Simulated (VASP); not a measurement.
# LiH (Pm-3m) in VASP: settings compared

The runs below take LiH through G0W0 quasiparticle levels, with PBE, LDA.

Everything below comes from runs of VASP 6.6.1. Logs are shortened: lines on timing, memory, paths and dates and some standing lists are left out, and cuts for length are marked.

## 1. The cell of the first run

Symmetry: Pm-3m, No. 221, cubic system. The conventional cell has a = 2.502 Å, b = 2.502 Å, c = 2.502 Å, α = 90.00°, β = 90.00°, γ = 90.00°. Within 2.9 Å of Li (site symmetry m-3m) lie 8 H at 2.17 Å and 6 Li at 2.50 Å. H (site symmetry m-3m) has 8 Li at 2.17 Å and 6 H at 2.50 Å within 2.9 Å.

## 2. G0W0 quasiparticle levels, PBE

Input file POSCAR:

```
LiH
1.0
    2.5016587116      0.0000000000      0.0000000000
    0.0000000000      2.5016587116      0.0000000000
    0.0000000000      0.0000000000      2.5016587116
Li H
1 1
Direct
    0.0000000000      0.0000000000      0.0000000000
    0.5000000000      0.5000000000      0.5000000000
```

Input file INCAR.step1:

```
SYSTEM = LiH
PREC = Accurate ; ENCUT = 500
EDIFF = 1E-8 ; ISMEAR = 0
SIGMA = 0.01 ; LREAL = .FALSE.
LASPH = .TRUE. ; NELM = 100
ALGO = Normal ; LWAVE = .TRUE.
LCHARG = .FALSE. ; GGA = PE
```

Input file INCAR.step2:

```
SYSTEM = LiH
PREC = Accurate ; ENCUT = 500
EDIFF = 1E-8 ; ISMEAR = 0
SIGMA = 0.01 ; LREAL = .FALSE.
LASPH = .TRUE. ; NELM = 1
ALGO = Exact ; LWAVE = .TRUE.
LCHARG = .FALSE. ; GGA = PE
NBANDS = 59 ; LOPTICS = .TRUE.
ISTART = 1
```

Input file INCAR.step3:

```
SYSTEM = LiH
PREC = Accurate ; ENCUT = 500
EDIFF = 1E-8 ; ISMEAR = 0
SIGMA = 0.01 ; LREAL = .FALSE.
LASPH = .TRUE. ; ALGO = EVGW0
LWAVE = .FALSE. ; LCHARG = .FALSE.
GGA = PE ; NELMGW = 1
NBANDS = 59 ; ENCUTGW = 140.0
NOMEGA = 96 ; PRECFOCK = Fast
ISTART = 1 ; NBANDSGW = 9
OMEGAMAX = 30
```

Input file KPOINTS:

```
regular mesh
0
G
  6 6 6
  0 0 0
```

Potentials or basis: VASP PAW PBE potentials, release 64 (Li_GW, H_GW).

Command:

```sh
$ cat potpaw_PBE.64/Li_GW/POTCAR potpaw_PBE.64/H_GW/POTCAR > POTCAR
$ cp INCAR.step1 INCAR
$ mpirun -np 1 vasp_std > vasp.out
$ cp INCAR.step2 INCAR
$ mpirun -np 1 vasp_std > vasp.out
$ cp INCAR.step3 INCAR
$ mpirun -np 1 vasp_std > vasp.out
```

OUTCAR:

```text
SYSTEM = LiH
   PREC = Accurate
   ENCUT = 500
   EDIFF = 1E-8
   ISMEAR = 0
   LREAL = .FALSE.
   LASPH = .TRUE.
   GGA = PE
   NELMGW = 1
   ENCUTGW = 140.0
   PRECFOCK = Fast
   ISTART = 1

 ion  position               nearest neighbor table
   1  0.000  0.000  0.000-   2 2.17   2 2.17   2 2.17   2 2.17   2 2.17   2 2.17   2 2.17   2 2.17

   2  0.500  0.500  0.500-   1 2.17   1 2.17   1 2.17   1 2.17   1 2.17   1 2.17   1 2.17   1 2.17

  LATTYP: Found a simple cubic cell.
 ALAT       =     2.5016587116

  Lattice vectors:

 A1 = (   2.5016587116,   0.0000000000,   0.0000000000)
 A2 = (   0.0000000000,   2.5016587116,   0.0000000000)
 A3 = (   0.0000000000,   0.0000000000,   2.5016587116)

Analysis of symmetry for initial positions (statically):
=====================================================================
 Subroutine PRICEL returns:
 Original cell was already a primitive cell.

 Routine SETGRP: Setting up the symmetry group for a
 simple cubic supercell.

 Subroutine GETGRP returns: Found 48 space group operations
 (whereof 48 operations were pure point group operations)
 out of a pool of 48 trial point group operations.

The static configuration has the point symmetry O_h .

Analysis of symmetry for dynamics (positions and initial velocities):
=====================================================================
 Subroutine PRICEL returns:
 Original cell was already a primitive cell.

 Routine SETGRP: Setting up the symmetry group for a
 simple cubic supercell.

 Subroutine GETGRP returns: Found 48 space group operations
 (whereof 48 operations were pure point group operations)
 out of a pool of 48 trial point group operations.

The dynamic configuration has the point symmetry O_h .

 Subroutine INISYM returns: Found 48 space group operations
 (whereof 48 operations are pure point group operations),
 and found     1 'primitive' translations

----------------------------------------------------------------------------------------

                                     Primitive cell

  volume of cell :      15.6561

  direct lattice vectors                    reciprocal lattice vectors
     2.501658712  0.000000000  0.000000000     0.399734782  0.000000000  0.000000000
     0.000000000  2.501658712  0.000000000     0.000000000  0.399734782  0.000000000
     0.000000000  0.000000000  2.501658712     0.000000000  0.000000000  0.399734782

  length of vectors
     2.501658712  2.501658712  2.501658712     0.399734782  0.399734782  0.399734782

  position of ions in fractional coordinates (direct lattice)
     0.000000000  0.000000000  0.000000000
     0.500000000  0.500000000  0.500000000

  ion indices of the primitive-cell ions
   primitive index   ion index
                 1           1
                 2           2

----------------------------------------------------------------------------------------

 KPOINTS: regular mesh

Automatic generation of k-mesh.
 Grid dimensions read from file:
 generate k-points for:    6    6    6

 Generating k-lattice:

  Cartesian coordinates                     Fractional coordinates (reciprocal lattice)
     0.066622464  0.000000000  0.000000000     0.166666667  0.000000000  0.000000000
     0.000000000  0.066622464  0.000000000     0.000000000  0.166666667  0.000000000
     0.000000000  0.000000000  0.066622464     0.000000000  0.000000000  0.166666667

  Length of vectors
     0.066622464  0.066622464  0.066622464

  Shift w.r.t. Gamma in fractional coordinates (k-lattice)
     0.000000000  0.000000000  0.000000000

 Subroutine IBZKPT returns following result:
 ===========================================

 Found     20 irreducible k-points:

 Following reciprocal coordinates:
            Coordinates               Weight
  0.000000  0.000000  0.000000      1.000000
  0.166667  0.000000  0.000000      6.000000
  0.333333  0.000000  0.000000      6.000000
  0.500000  0.000000  0.000000      3.000000
  0.166667  0.166667  0.000000     12.000000
  0.333333  0.166667  0.000000     24.000000
[... 12 lines left out ...]
  0.500000  0.500000  0.333333      6.000000
  0.500000  0.500000  0.500000      1.000000
   k-points           NKPTS =     20   k-points in BZ     NKDIM =    216   number of bands    NBANDS=     59
   number of dos      NEDOS =    301   number of ions     NIONS =      2
   total plane-waves  NPLWV =   5832
   dimension x,y,z NGX =    18 NGY =   18 NGZ =   18
   dimension x,y,z NGXF=    36 NGYF=   36 NGZF=   36
   ions per type =               1   1
   NGX,Y,Z   is equivalent  to a cutoff of  11.96, 11.96, 11.96 a.u.
   NGXF,Y,Z  is equivalent  to a cutoff of  23.92, 23.92, 23.92 a.u.
 SYSTEM =  LiH
   PREC   = accura    normal or accurate (medium, high low for compatibility)
   ISTART =      1    job   : 0-new  1-cont  2-samecut
   ICHARG =      0    charge: 1-file 2-atom 10-const
   ISPIN  =      1    spin polarized calculation?
   LNONCOLLINEAR =      F non collinear calculations
   LSORBIT =      F    spin-orbit coupling
   LASPH  =      T    aspherical Exc in radial PAW
   ENCUT  =  500.0 eV  36.75 Ry    6.06 a.u.   4.56  4.56  4.56*2*pi/ulx,y,z
   NELM   =     60;   NELMIN=  2; NELMDL=  0     # of ELM steps
   EDIFF  = 0.1E-07   stopping-criterion for ELM
   LREAL  =      F    real-space projection
   EDIFFG = 0.1E-06   stopping-criterion for IOM
   NSW    =      0    number of steps for IOM
   IBRION =     -1    ionic relax: 0-MD 1-quasi-New 2-CG
   NFREE  =      0    steps in history (QN), initial steepest desc. (CG)
   ISIF   =      0    stress and relaxation
   ISYM   =      3    0-nonsym 1-usesym 2-fastsym
   POTIM  = 0.5000    time-step for ionic-motion
   TEBEG  =    0.0;   TEEND  =   0.0 temperature during run
   PSTRESS=    0.0 pullay stress
   NELECT =       2.0000    total number of electrons
   NUPDOWN=      -1.0000    fix difference up-down
   EMIN   =  10.00;   EMAX   =-10.00  energy-range for DOS
   EFERMI =   0.00;   METHOD = LEGACY
   ISMEAR =     0;   SIGMA  =   0.01  broadening in eV -4-tet -1-fermi 0-gaus
   EFERMI_NEDOS =   21; number of points for ismear=-14 and -15
   IALGO  =     38    algorithm
   IMIX   =      4    mixing-type and parameters
     AMIX     =   0.40;   BMIX     =  1.00
     AMIX_MAG =   1.60;   BMIX_MAG =  1.00
  volume/ion in A,a.u.               =       7.83        52.83
  Fermi-wavevector in a.u.,A,eV,Ry     =   0.824499  1.558077  9.249220  0.679799
  Thomas-Fermi vector in A             =   1.936194
   LORBIT       =      0    0 simple, 1 ext, 2 COOP (PROOUT), +10 PAW based schemes
   GGA     = PE    functional components
   LHFCALC =     T    Hartree Fock is set to
   PRECFOCK=fast      Normal, Fast or Accurate (Low or Medium for compatibility)
   ENCUT4O =  -1.0   cutoff for four orbital integrals eV
   NKREDX  =     1    reduce k-point grid by
   NKREDY  =     1    reduce k-point grid by
   NKREDZ  =     1    reduce k-point grid by
   AEXX    =    1.0000 exact exchange contribution
   HFSCREEN=    0.0000 screening length (either q_TF or 0.3 A-1)
   HFSCREENC=   0.0000 screening length for correlation (either q_TF or 0.3 A-1)
   ENCUTFOCK=  -1.0 apply spherical cutoff to Coloumb kernel
   IVDW    =     0    specifies the selected vdW correction
   LEPSILON=     F    determine dielectric tensor
   LRPA    =     F    only Hartree local field effects (RPA)
   LRPAFORCE           =     F    calculate RPA forces
   ENCUTGW             = 140.0    cutoff for response function in eV
   ENCUTGWSOFT         = 112.0    soft cutoff for Coulomb kernel in GW response function in eV
   ENCUTLF             =  -1.0    cutoff for local field effects
   NELMGW              =     1    number of iterations in solving QP/BSE equation
   NELMHF              =     1    number of iterations in the inner HF iteration
   NKREDLFX            =     1    NKREDLFY  =   1   NKREDLFZ  =   1
 non-spin polarized calculation
 Gauss-broadening in eV      SIGMA  =   0.01
  energy-cutoff  :      500.00
  volume of cell :       15.66
 maximum number of plane-waves:       432
  NGX = 12; NGY = 12; NGZ = 12
   NGX =  9   NGY =  9   NGZ =  9
 maximum number of plane-waves:        69
 NGX is ok and might be reduce to    10

 QP shifts <psi_nk| G(iteration)W_0 |psi_nk>: iteration 1
 for sc-GW calculations column KS-energies equals QP-energies in previous step
 and V_xc(KS)=  KS-energies - (<T + V_ion + V_H > + <T+V_H+V_ion>^1  + <V_x>^1)

 k-point   1 :       0.0000    0.0000    0.0000
  band No.  KS-energies  QP-energies   sigma(KS)   V_xc(KS)     V^pw_x(r,r')   Z            occupation Imag(sigma)

      1      -8.1330      -9.3791     -11.2790      -9.4107     -15.2458       0.6670       2.0000       0.4014
      2      12.7095      13.4915      -6.7752      -7.8209      -1.5592       0.7478       0.0000      -0.5895
      3      12.7095      13.4915      -6.7752      -7.8209      -1.5592       0.7478       0.0000      -0.5895
      4      12.7095      13.4915      -6.7752      -7.8209      -1.5592       0.7478       0.0000      -0.5895
      5      13.2834      13.7758     -10.1935     -10.9063      -3.8260       0.6907       0.0000      -0.9377
      6      15.8463      16.0742      -7.0412      -7.3095      -1.2859       0.8494       0.0000      -1.7107
      7      15.8463      16.0742      -7.0412      -7.3095      -1.2859       0.8494       0.0000      -1.7107
      8      32.4343      34.4865      -6.7995      -9.3330      -1.3392       0.8100       0.0000      -1.9235
      9      32.4343      34.4865      -6.7995      -9.3330      -1.3392       0.8100       0.0000      -1.9235

 k-point   2 :       0.1667    0.0000    0.0000
  band No.  KS-energies  QP-energies   sigma(KS)   V_xc(KS)     V^pw_x(r,r')   Z            occupation Imag(sigma)

      1      -7.7160      -8.9650     -11.3030      -9.4505     -15.0531       0.6743       2.0000       0.3558
      2       7.7677       8.3212      -7.2010      -7.9531      -2.3417       0.7359       0.0000      -0.2851
      3      13.2017      13.7369      -9.5972     -10.3662      -3.4136       0.6959       0.0000      -0.8762
      4      13.3298      14.1055      -6.7750      -7.8106      -1.4941       0.7490       0.0000      -0.6659
      5      13.3298      14.1055      -6.7750      -7.8106      -1.4941       0.7490       0.0000      -0.6659
      6      16.5176      16.7889      -6.9685      -7.3028      -1.2499       0.8115       0.0000      -1.7349
      7      21.8115      22.7048      -6.5512      -7.6008      -1.0327       0.8512       0.0000      -1.9204
      8      28.8928      30.8068      -6.4578      -8.6556      -1.2955       0.8709       0.0000      -2.1076
      9      28.8928      30.8068      -6.4578      -8.6556      -1.2955       0.8709       0.0000      -2.1076
[... 222 lines left out ...]
 k-point  20 :       0.5000    0.5000    0.5000
  band No.  KS-energies  QP-energies   sigma(KS)   V_xc(KS)     V^pw_x(r,r')   Z            occupation Imag(sigma)

      1       0.7538      -0.2296     -13.6471     -12.3577     -14.6446       0.7627       2.0000       0.0589
      2       7.1468       7.8379      -6.1878      -7.1229      -1.3204       0.7390       0.0000      -0.2168
      3       7.1468       7.8379      -6.1878      -7.1229      -1.3204       0.7390       0.0000      -0.2168
      4       7.1468       7.8379      -6.1878      -7.1229      -1.3204       0.7390       0.0000      -0.2168
      5       9.4942       9.9776      -7.6094      -8.2399      -3.0159       0.7666       0.0000      -0.3555
      6       9.4942       9.9776      -7.6094      -8.2399      -3.0159       0.7666       0.0000      -0.3555
      7       9.4942       9.9776      -7.6094      -8.2399      -3.0159       0.7666       0.0000      -0.3555
      8      22.2975      23.1351      -6.3815      -7.4134      -0.6622       0.8117       0.0000      -1.6320
      9      45.7332      49.0429      -7.1268     -10.8595      -1.9186       0.8867       0.0000      -4.0199
```

It took 45 s on 1 thread of Intel Xeon 6975P-C (Granite Rapids), shared host; peak memory 0.27 GiB.

Results:

* Quasiparticle gap: 2.15 eV
* Least direct quasiparticle gap: 6.08 eV
* Band gap of the starting levels on the mesh: 0.67 eV
* Least direct gap of the starting levels on the mesh: 4.21 eV

Caveat: the k points lie up to 0.42 Å⁻¹ apart; screening cutoff and mesh are small and nothing is extrapolated, so the quasiparticle values aren't converged.

## 3. G0W0 quasiparticle levels, LDA

POSCAR is that of step 2.

Input file INCAR.step1:

```
ALGO = Normal ; EDIFF = 1E-8
ENCUT = 500 ; GGA = CA
ISMEAR = 0 ; LASPH = True
LCHARG = False ; LREAL = False
LWAVE = True ; NELM = 80
PREC = Accurate ; SIGMA = 0.01
```

Input file INCAR.step2:

```
ALGO = Exact ; EDIFF = 1E-8
ENCUT = 500 ; GGA = CA
ISMEAR = 0 ; ISTART = 1
LASPH = True ; LCHARG = False
LOPTICS = True ; LREAL = False
LWAVE = True ; NBANDS = 59
NELM = 1 ; PREC = Accurate
SIGMA = 0.01
```

Input file INCAR.step3:

```
ALGO = EVGW0 ; EDIFF = 1E-8
ENCUT = 500 ; ENCUTGW = 140.0
GGA = CA ; ISMEAR = 0
ISTART = 1 ; LASPH = True
LCHARG = False ; LREAL = False
LWAVE = False ; NBANDS = 59
NBANDSGW = 9 ; NELMGW = 1
NOMEGA = 96 ; OMEGAMAX = 30
PREC = Accurate ; PRECFOCK = Fast
SIGMA = 0.01
```

Input file KPOINTS:

```
k-points
0
Gamma
  6 6 6
```

Potentials or basis: VASP PAW LDA potentials, release 64 (Li_GW, H_GW).

Command:

```sh
$ cat potpaw_LDA.64/Li_GW/POTCAR potpaw_LDA.64/H_GW/POTCAR > POTCAR
$ cp INCAR.step1 INCAR
$ mpirun -np 1 vasp_std > vasp.out
$ cp INCAR.step2 INCAR
$ mpirun -np 1 vasp_std > vasp.out
$ cp INCAR.step3 INCAR
$ mpirun -np 1 vasp_std > vasp.out
```

OUTCAR:

```text
EDIFF = 1E-8
   ENCUT = 500
   ENCUTGW = 140.0
   GGA = CA
   ISMEAR = 0
   ISTART = 1
   LASPH = True
   LREAL = False
   NELMGW = 1
   PREC = Accurate
   PRECFOCK = Fast

 ion  position               nearest neighbor table
   1  0.000  0.000  0.000-   2 2.17   2 2.17   2 2.17   2 2.17   2 2.17   2 2.17   2 2.17   2 2.17

   2  0.500  0.500  0.500-   1 2.17   1 2.17   1 2.17   1 2.17   1 2.17   1 2.17   1 2.17   1 2.17
[... 182 lines left out ...]
  NGX = 12; NGY = 12; NGZ = 12
   NGX =  9   NGY =  9   NGZ =  9
 maximum number of plane-waves:        69
 NGX is ok and might be reduce to    10

 QP shifts <psi_nk| G(iteration)W_0 |psi_nk>: iteration 1
 for sc-GW calculations column KS-energies equals QP-energies in previous step
 and V_xc(KS)=  KS-energies - (<T + V_ion + V_H > + <T+V_H+V_ion>^1  + <V_x>^1)

 k-point   1 :       0.0000    0.0000    0.0000
  band No.  KS-energies  QP-energies   sigma(KS)   V_xc(KS)     V^pw_x(r,r')   Z            occupation Imag(sigma)

      1      -6.2491      -7.3678     -11.0782      -9.3901     -15.1234       0.6627       2.0000       0.4340
      2      14.2886      15.2016      -6.8988      -8.1281      -1.5697       0.7426       0.0000      -0.6080
      3      14.2886      15.2016      -6.8988      -8.1281      -1.5697       0.7426       0.0000      -0.6080
      4      14.2886      15.2016      -6.8988      -8.1281      -1.5697       0.7426       0.0000      -0.6080
      5      15.3003      15.5822     -10.2806     -10.6829      -3.7256       0.7009       0.0000      -1.0586
      6      17.5170      17.9927      -7.1743      -7.7443      -1.3199       0.8347       0.0000      -1.7471
      7      17.5170      17.9927      -7.1743      -7.7443      -1.3199       0.8347       0.0000      -1.7471
      8      34.2652      36.1412      -6.7142      -9.0812      -1.3298       0.7926       0.0000      -1.9839
      9      34.2652      36.1412      -6.7142      -9.0812      -1.3298       0.7926       0.0000      -1.9839
[... 238 lines left out ...]
      1       2.8310       1.7379     -13.3782     -11.9396     -14.2896       0.7599       2.0000       0.0571
      2       8.7031       9.6135      -6.3375      -7.5778      -1.3732       0.7341       0.0000      -0.2251
      3       8.7031       9.6135      -6.3375      -7.5778      -1.3732       0.7341       0.0000      -0.2251
      4       8.7031       9.6135      -6.3375      -7.5778      -1.3732       0.7341       0.0000      -0.2251
      5      11.2327      11.8318      -7.7355      -8.5188      -3.0484       0.7648       0.0000      -0.3873
      6      11.2327      11.8318      -7.7355      -8.5188      -3.0484       0.7648       0.0000      -0.3873
      7      11.2327      11.8318      -7.7355      -8.5188      -3.0484       0.7648       0.0000      -0.3873
      8      23.9880      24.8590      -6.5839      -7.6694      -0.6893       0.8024       0.0000      -1.6988
      9      47.3141      50.4726      -7.1660     -10.6775      -1.8486       0.8994       0.0000      -4.0413
```

OUTCAR.step2:

```text
EDIFF = 1E-8
   ENCUT = 500
   GGA = CA
   ISMEAR = 0
[... 869 lines left out ...]
  --------------------------------------------------------------------------------------------------------------
     0.00000     6.10746     6.10746     6.10746     0.00000     0.00000     0.00000
     1.83899     6.95721     6.95721     6.95721     0.00000     0.00000     0.00000
     3.67798    17.81752    17.81752    17.81752     0.00000     0.00000     0.00000
     5.51697   -15.02142   -15.02142   -15.02142     0.00000     0.00000     0.00000
     7.35596    -2.55586    -2.55586    -2.55586    -0.00000     0.00000     0.00000
     9.19495     0.87426     0.87426     0.87426     0.00000     0.00000    -0.00000
[... 92 lines left out ...]
   180.22098     0.99407     0.99407     0.99407    -0.00000    -0.00000    -0.00000
   182.05997     0.99419     0.99419     0.99419    -0.00000    -0.00000    -0.00000
```

Run time: 37 s. Hardware: 1 thread of Intel Xeon 6975P-C (Granite Rapids), shared host; peak memory 0.26 GiB.

Results:

* Quasiparticle gap: 2.03 eV
* Least direct quasiparticle gap: 5.91 eV
* Band gap of the starting levels on the mesh: 0.34 eV
* Least direct gap of the starting levels on the mesh: 3.83 eV

Caveat: the k points lie up to 0.42 Å⁻¹ apart; screening cutoff and mesh are small and nothing is extrapolated, so the quasiparticle values aren't converged.

Checking the settings:

There is a warning in the output of one of the VASP runs behind these results (LiH, GW on LDA, 6×6×6 mesh):

```
Automatic setting of frequency mesh for GW failed. Frequency mesh
properly not suitable for determining QP energies. Consider
increasing number of kpoints.
```

The frequency grid, with NOMEGA = 96 and OMEGAMAX = 30, is too coarse for a Kohn–Sham gap of 0.34 eV. The warning speaks of k-points, but it appears when OMEGAMAX/NOMEGA is more than about half the Kohn–Sham gap, and a denser frequency grid ends it on the same k mesh.

So the calculation was run again with this line in the INCAR, all else as before:

```
NOMEGA = 192
```

The warning no longer appears. A third run, with NOMEGA = 288, tests whether that is enough.

|  | first run | second run | third run |
| --- | --- | --- | --- |
| quasiparticle gap (eV) | 2.03 | 2.00 | 2.03 |
| least direct quasiparticle gap (eV) | 5.91 | 5.91 | 5.90 |

Here the coarse grid did little harm: the three values of the gap lie within 0.03 eV, and those of the direct gap within 0.01 eV. That could only be known by checking. The k mesh, the bands and the response cutoff are unchanged, so this says nothing about their convergence.

All runs used VASP 6.6.1, the later ones in a build with local bug fixes that don't change this comparison. The second took 52 s on one core of an Intel Xeon 6975P-C, on a shared host.
